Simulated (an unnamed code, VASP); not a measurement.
**One calculation of Si3As, two programs**

File INCAR:

```
PREC     = Accurate       # precision mode
ENCUT    = 600            # plane-wave cutoff, eV
EDIFF    = 1E-6           # SCF threshold, eV
ISMEAR   = 0              # smearing method
SIGMA    = 0.1            # smearing width, eV
LREAL    = F              # projectors in reciprocal space
LASPH    = T              # aspherical terms in the spheres
NELM     = 60             # most SCF steps
ALGO     = Normal         # electronic algorithm
ISIF     = 3              # what is computed and relaxed
LWAVE    = F              # write WAVECAR
LCHARG   = F              # write CHGCAR
GGA      = PE             # functional
IBRION   = 2              # ionic algorithm
NSW      = 90             # ionic steps
EDIFFG   = -0.04          # ionic threshold
```

The input KPOINTS:

```
regular mesh
0
Gamma
  6 6 4
```

File POSCAR:

```
Si3As
1.0
    3.2833407800      0.0000000000      0.0000000000
    0.0000000000      3.2833407800      0.0000000000
    0.0000000000      0.0000000000      6.3406148700
Si As
3 1
Direct
    0.5000000000      0.5000000000      0.2365449100
    0.5000000000      0.5000000000      0.7634550900
    0.0000000000      0.0000000000      0.5000000000
    0.0000000000      0.0000000000      0.0000000000
```

Input for the unnamed code:

```yaml
crystal:
  lattice:
    - [3.28334078, 0.0, 0.0]
    - [0.0, 3.28334078, 0.0]
    - [0.0, 0.0, 6.34061487]
  atoms:
    - { symbol: Si, position: [0.5, 0.5, 0.23654491] }
    - { symbol: Si, position: [0.5, 0.5, 0.76345509] }
    - { symbol: Si, position: [0.0, 0.0, 0.5] }
    - { symbol: As, position: [0.0, 0.0, 0.0] }
basis:
  ecutwfc: 420
kpoints:
  mp_grid: { grid: [6, 6, 4] }
hamiltonian:
  xc: pbe
scf:
  occupations: { method: gaussian, width: 0.1 }
  lower_state_search: "off"
output:
  forces: true
  stress: true
  eigenvalues: true
relax:
  adjacent_minimum: "off"
  f_tol: 0.04
  max_steps: 70
  cell: { stress_tol: 0.4 }
```

Change from the starting cell: species swapped into the HgPb3 type (P4/mmm, No. 123).

Alike in both runs: task relaxation of cell and atoms; functional PBE; k mesh 6 × 6 × 4; occupations gaussian, width 0.1 eV; no spin polarisation.

|  | VASP | unnamed code |
| --- | --- | --- |
| version | VASP 6.6.1 | unnamed code |
| potentials or method | VASP PAW PBE potentials, release 64 (Si, As), cutoff 600 eV | scalar-relativistic, plane waves, PAW |
| valence electrons in the cell | 17 | 27 |

```csv
,VASP,unnamed code,unnamed code less VASP
"gap on the k mesh at the Fermi level, each at its own relaxed structure (eV)",none,none,-
relaxed volume (Å³/atom),15.95,15.83,-0.120
relaxed cell length with the largest relative difference (Å),5.859,6.002,+0.1436
```

A gap of «none» marks a metal or a gap that the smearing closes. VASP's potentials hold 17 valence electrons a cell and the unnamed code's 27, so a difference there can come from the potentials and not from the codes.

Noted on VASP's run: too few bands were computed for a metal, which may touch its energy and stress.

Time and hardware:

- unnamed code: 7.4 s of wall time on 1 thread of an AMD EPYC 9R45 (Zen 5), started by `dft run input.yaml --threads 1 --pin off --max-ram 2560MiB --backend cpu --events-out ev --progress --plain --runs-dir out`.

Each time is that of a single run on a shared host, so it is rough. The unnamed code's time covers its whole relaxation, of 8 steps. The unnamed code was a development build. These times show the scale of the cost.

A closer look at the VASP input:

There is a warning in the output of the VASP run above:

```
Your highest band is occupied at some k-points! Unless you are
performing a calculation for an insulator or semiconductor, without
unoccupied bands, you have included TOO FEW BANDS!! Please increase
the parameter NBANDS in file INCAR to ensure that the highest band
is unoccupied at all k-points. It is always recommended to include
a few unoccupied bands to accelerate the convergence of
molecular-dynamics runs (even for insulators or semiconductors),
since the presence of unoccupied bands improves wavefunction
prediction and helps to suppress 'band-crossings'.
```

With 12 bands the highest one wasn't always empty. A run without an empty band can't tell whether further states should be occupied, and if they should, its results are off.

So the calculation was run again with this line in the INCAR, and nothing else changed:

```
NBANDS = 18
```

The warning no longer appears.

|  | first run | second run |
| --- | --- | --- |
| relaxed volume per atom (Å³) | 15.95 | 15.95 |
| relaxed length of the third cell vector (Å) | 5.859 | 5.859 |

Here the values hardly move, which could only be known by checking.

Both runs used VASP 6.6.1, the later one in a build with local bug fixes.
